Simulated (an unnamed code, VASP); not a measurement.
# MoS2: VASP beside the unnamed code, part 3 of 3

Aim: how closely do two programs agree when they are given the same cell, functional and k mesh? The cell is taken from a series of runs on this material, whose earlier steps may have relaxed, scaled, displaced or heated it; both programs get it as it stands.

VASP 6.6.1 and the unnamed code.

So far: VASP: zone-centre phonons, PBEsol, pair 1; the unnamed code: zone-centre phonons, PBEsol, pair 1; Comparison; the unnamed code: zone-centre phonons, PBEsol, pair 2; VASP: zone-centre phonons, PBEsol, pair 2; Side by side.

## Step 8: unnamed code: zone-centre phonons, PBEsol, pair 3

Level of this step: the unnamed code beside VASP: Kohn-Sham DFT, plane waves, PBEsol (unnamed code).

Second derivatives magnify differences that forces hide, and they need a tight electronic threshold.

The cell is taken from a series of runs on this material, whose earlier steps may have relaxed, scaled, displaced or heated it; both programs get it as it stands.

Input file input.yaml:

```yaml
crystal:
  lattice:
    - [3.2662240668, 0.0, 0.0]
    - [-1.6331120334, 2.8286330163, 0.0]
    - [0.0, 0.0, 30.0]
  atoms:
    - { symbol: Mo, position: [0.3333333333, 0.6666666667, 0.3333333333] }
    - { symbol: S, position: [0.6666666667, 0.3333333333, 0.3839178219] }
    - { symbol: S, position: [0.6666666667, 0.3333333333, 0.2827488448] }
  periodic: [true, true, false]
kpoints:
  mp_grid: { grid: [12, 12, 1] }
hamiltonian:
  xc: pbesol
  pseudopotentials: { kind: paw, paw: { folder: soft_1 }, xc_functional: pbe }
scf:
  occupations: { method: fixed }
output:
  eigenvalues: true
phonons:
  method: dfpt
```

Run with:

```sh
$ dft run input.yaml --threads 4 --pin off --max-ram 16384MiB --backend cpu --events-out ev --progress --plain --runs-dir out
```

Numbers of over 12 decimals in the logs are rounded to 6 here.

What it wrote:

```text
[...]
Crystal: 3 atoms, lattice volume = 277.168 Å³
Basis set: ecut = 420 eV, 5525 PW (Γ), exchange–correlation on 48×48×432 points (8 copies of the dense FFT grid, shifted against one another)
Bands: 17, of which v1, the nominal top of the filled ones, is band 13 counted from 1 (12 counted from 0)
Symmetry: 12 space group operations
k-points: 43 of 144 (irreducible under 2 space group operations, time reversal used)
[...]
k-point 2: bands = [... 9 lower, -8.5590, -8.3099, -7.0025, -6.1552, -3.6748, -3.6540, -3.5039, -2.8918]
  k-point 42: bands = [... 9 lower, -9.1273, -8.9589, -7.4980, -6.6861, -4.1068, -3.4658, -2.9520, -1.6389]
[...]
ASR residual: 1.661e-4 → 0.000e0 eV/Å²; symmetrization residual: 8.568e-6 eV/Å²
  ASR residual per site (eV/Å²): 1.66e-4 1.33e-4 1.33e-4
  Γ frequencies (cm⁻¹): 0.00 0.00 0.00 272.93 272.93 364.72 364.72 400.66 452.05
[...]
[key lines of the parts left out:]
SCF converged after 10 iterations
Free energy (F): -6670.036535 eV
Fermi energy:    -5.751766 eV
```

Run time: 23 s. Hardware: 4 threads of Intel Xeon Platinum 8488C (Sapphire Rapids), shared host; peak memory 1.1 GiB.

## Step 9: VASP: zone-centre phonons, PBEsol, pair 3

The same cell, functional and mesh now go to VASP, with its own data sets.

Input file INCAR:

```
SYSTEM = MoS2
PREC = Accurate
ENCUT = 500
EDIFF = 1E-08
NELM = 120
ISMEAR = 0
SIGMA = 0.01
LREAL = .FALSE.
ALGO = Normal
GGA = PS
NBANDS = 19
LASPH = .TRUE.
LORBIT = 11
LWAVE = .FALSE.
LCHARG = .FALSE.
ISIF = 2
LDIPOL = .TRUE.
IDIPOL = 3
DIPOL = 0.5 0.5 0.333
LVHAR = .TRUE.
IBRION = 8
GGA_COMPAT = .FALSE.
EFERMI = MIDGAP
NELMDL = -8
KPAR = 2
```

Input file POSCAR:

```
MoS2
1.0
    3.2662240668      0.0000000000      0.0000000000
   -1.6331120334      2.8286330163      0.0000000000
    0.0000000000      0.0000000000     30.0000000000
Mo S
1 2
Direct
    0.3333333333      0.6666666667      0.3333333333
    0.6666666666      0.3333333334      0.3839178218
    0.6666666666      0.3333333334      0.2827488447
```

Input file KPOINTS:

```
Automatic mesh
0
Gamma
12 12 1
0 0 0
```

Potentials, in the order of the species: Mo_sv and S (PBE family, release 64).

Run with:

```sh
$ mpirun -np 2 vasp_std
```

What it wrote:

```text
[... set-up lines as in an earlier step ...]
 entering main loop
       N       E                     dE             d eps       ncg     rms          rms(c)
DAV:   1     0.146704399541E+03    0.14670E+03   -0.12499E+04  1026   0.986E+02
DAV:   2    -0.108468147993E+02   -0.15755E+03   -0.15340E+03  1035   0.209E+02
DAV:   3    -0.247481629669E+02   -0.13901E+02   -0.13844E+02  1030   0.571E+01
DAV:   4    -0.249094012768E+02   -0.16124E+00   -0.16070E+00   945   0.692E+00
[...]
DAV:  28    -0.232882467218E+02   -0.42874E-07    0.65465E-10   511   0.578E-05    0.202E-05
DAV:  29    -0.232882467332E+02   -0.11345E-07    0.79175E-10   472   0.296E-05    0.661E-06
DAV:  30    -0.232882467346E+02   -0.14552E-08    0.86071E-10   484   0.137E-05
   1 F= -.23288247E+02 E0= -.23288247E+02  d E =0.000000E+00
 Linear response reoptimize wavefunctions to high precision
DAV:   1    -0.232882467357E+02   -0.11114E-08    0.86735E-10   473   0.893E-06
DAV:   2    -0.232882467357E+02    0.61846E-10    0.87060E-10   505   0.334E-06
 Linear response DOF=           4
 Linear response progress:
[...]
RMM:  11    -0.934331418956E-01   -0.10935E-06   -0.28051E-08  5542   0.458E-05    0.527E-06
RMM:  12    -0.934331747823E-01   -0.32887E-07    0.36153E-08  5326   0.349E-05    0.854E-07
RMM:  13    -0.934331750144E-01   -0.23216E-09    0.77049E-09  5365   0.300E-05    0.665E-07
 first order change of Fermi-energy   0.16061E-03
 force on displaced ion       2 direction 1 :  -9.084  -0.000   0.000
 Linear response progress:
  Degree of freedom:   4/  4
       N       E                     dE             d eps       ncg     rms          rms(c)
RMM:   1    -0.199939152720E+00   -0.19994E+00   -0.27163E-01  1873   0.221E+00
RMM:   2    -0.148163765240E+00    0.51775E-01   -0.23425E-02  1203   0.766E-01    0.374E-01
RMM:   3    -0.143975025015E+00    0.41887E-02   -0.17034E-02  1236   0.432E-01    0.279E-01
RMM:   4    -0.142977787836E+00    0.99724E-03   -0.11203E-03  1113   0.154E-01    0.145E-01
[...]
RMM:  25    -0.143624795614E+00   -0.29473E-07    0.58178E-09  1216   0.303E-05    0.348E-07
RMM:  26    -0.143624806859E+00   -0.11245E-07   -0.22094E-08  1066   0.295E-05    0.131E-07
RMM:  27    -0.143624809652E+00   -0.27924E-08    0.11622E-08  1069   0.294E-05    0.716E-08
 first order change of Fermi-energy   0.35173E+00
 force on displaced ion       2 direction 3 :   0.000  -0.000  -9.902
 Linear response finished
```

Hardware: 2 MPI ranks of Intel Xeon 6975P-C (Granite Rapids), shared host.

OUTCAR, selected parts (step 9):

```text
  Total       -3.4551881     -3.4551881     -0.0167039      0.0000000      0.0000000     -0.0000000
  in kB      -19.9727766    -19.9727766     -0.0965574      0.0000000      0.0000000     -0.0000000
  external PRESSURE =     -13.3473702 kB  Pullay stress =       0.0000000 kB

 POSITION                                       TOTAL-FORCE (eV/Angst)
 -----------------------------------------------------------------------------------
     -0.00000      1.88576     10.00000        -0.000000      0.000000      0.000000
      1.63311      0.94288     11.51753        -0.000000     -0.000000      0.002260
      1.63311      0.94288      8.48247         0.000000     -0.000000     -0.002260
 -----------------------------------------------------------------------------------
    total drift:                                0.000001     -0.000000      0.000014

[... 1 part as in an earlier step ...]

[... 1 further part left out ...]
```

## Step 10: Differences

The two programs side by side:

```
                              quantity  unnamed   VASP  difference
frequency 1 of the sorted lists (cm⁻¹)     0.0  -214.4      +214.4
```

That frequency is where the two lists differ most. Here are all the zone-centre modes by rising frequency (cm⁻¹; imaginary ones negative). Three are rigid translations and should lie at zero:

```csv
program,modes
unnamed code,"0.0, 0.0, 0.0, 272.9, 272.9, 364.7, 364.7, 400.7, 452.1"
VASP,"-214.4, -0.1, -0.1, 272.8, 272.8, 364.6, 364.6, 400.4, 474.4"
```

Not compared: the zone-centre modes one by one (VASP has an acoustic mode far from zero). Where the cell holds vacuum, a pressure given here is an average over it and none of the material.

## Step 11: Summary of results

* difference in frequency 1 of the sorted lists (zone-centre phonons, PBEsol, pair 1): 218 cm⁻¹
* difference in frequency 1 of the sorted lists (zone-centre phonons, PBEsol, pair 2): 216 cm⁻¹
* difference in frequency 1 of the sorted lists (zone-centre phonons, PBEsol, pair 3): 214 cm⁻¹

**Reading.** The difference in frequency 1 of the sorted lists is 218 cm⁻¹ (zone-centre phonons, PBEsol, pair 1). What causes the difference of the zone-centre phonons, PBEsol, pair 1 pair stays open here. What causes the difference of the zone-centre phonons, PBEsol, pair 2 pair stays open here. What causes the difference of the zone-centre phonons, PBEsol, pair 3 pair stays open here. How closely two codes agree says nothing of how well the functional describes the real material.

## Rerun: the dipole correction in a response run

Steps 2 and 6, named below, aren't in this part.

The input of VASP's phonon run in step 2 combines linear response (IBRION = 8) with the dipole correction (LDIPOL). VASP doesn't warn of that, but in this version the combination can spoil the modes that move atoms along the normal. The modes show it: a free slab can be moved in any direction at no cost, so three of them must be zero, yet only two lie within 10 cm⁻¹ of zero.

The rerun leaves the dipole correction out. Changes to INCAR:

```diff
-LDIPOL = .TRUE.
-IDIPOL = 3
-DIPOL = 0.5 0.5 0.333
-LVHAR = .TRUE.
-KPAR = 2
+KPAR = 4
```

KPAR shares the k points among the ranks. Before and after:

| run | LDIPOL |
| --- | --- |
| first run | on |
| rerun | off |
| finite displacements | on |

The modes in cm⁻¹, with imaginary ones negative and each column sorted, so that a row need not be the same vibration throughout:

| no. | first run | rerun | finite displacements |
| --- | --- | --- | --- |
| 1 | -217.6 | -0.1 | -0.1 |
| 2 | -0.1 | -0.1 | 0.0 |
| 3 | -0.1 | -0.1 | 0.0 |
| 4 | 273.9 | 273.4 | 273.3 |
| 5 | 282.0 | 282.0 | 281.9 |
| 6 | 365.1 | 365.0 | 365.0 |
| 7 | 379.4 | 379.4 | 379.3 |
| 8 | 404.7 | 404.5 | 404.5 |
| 9 | 482.3 | 459.9 | 460.0 |

Finite displacements (IBRION = 6) are an independent check, and do work with the dipole correction. Row by row, the rerun and that check differ by at most 0.2 cm⁻¹. The first run was on 2 MPI ranks of Intel Xeon 6975P-C (Granite Rapids), shared host. The new runs used another build of VASP 6.6.1, on 4 MPI ranks of AMD EPYC (Zen 3) in a virtual machine, shared host.

Other runs of this study shared this setting, and were rerun too (modes are numbered from the lowest):

| run | quantity | first | rerun |
| --- | --- | --- | --- |
| PBEsol phonon run, first cell vector 3.235 Å (step 6) | mode 1 (cm⁻¹) | -216.1 | 0.0 |
|  | mode 9 (cm⁻¹) | 479.9 | 457.5 |
| PBEsol phonon run, first cell vector 3.266 Å (step 9) | mode 1 (cm⁻¹) | -214.4 | -0.1 |
|  | mode 9 (cm⁻¹) | 474.4 | 452.0 |

Row by row, the first run and the rerun differ most at no. 1 (-217.6 against -0.1 cm⁻¹) and no. 9 (482.3 against 459.9 cm⁻¹). The new values replace the first ones. The other numbers above are still those of the first settings.

[Lines on the potential files, build, host, timing and source positions are cut from VASP's logs without a mark.]

[Logs are printed without paths, hosts, clocks, repeated set-up lines and the standing remarks that a program may print on its own settings, such as how far it seeks lower states.]

[Hosts, paths, dates, database ids (printed as entryN), source tags and the programs' standing remarks are cut or masked in the printed files.]

[VASP runs that did not converge can be left out without a line of their own.]
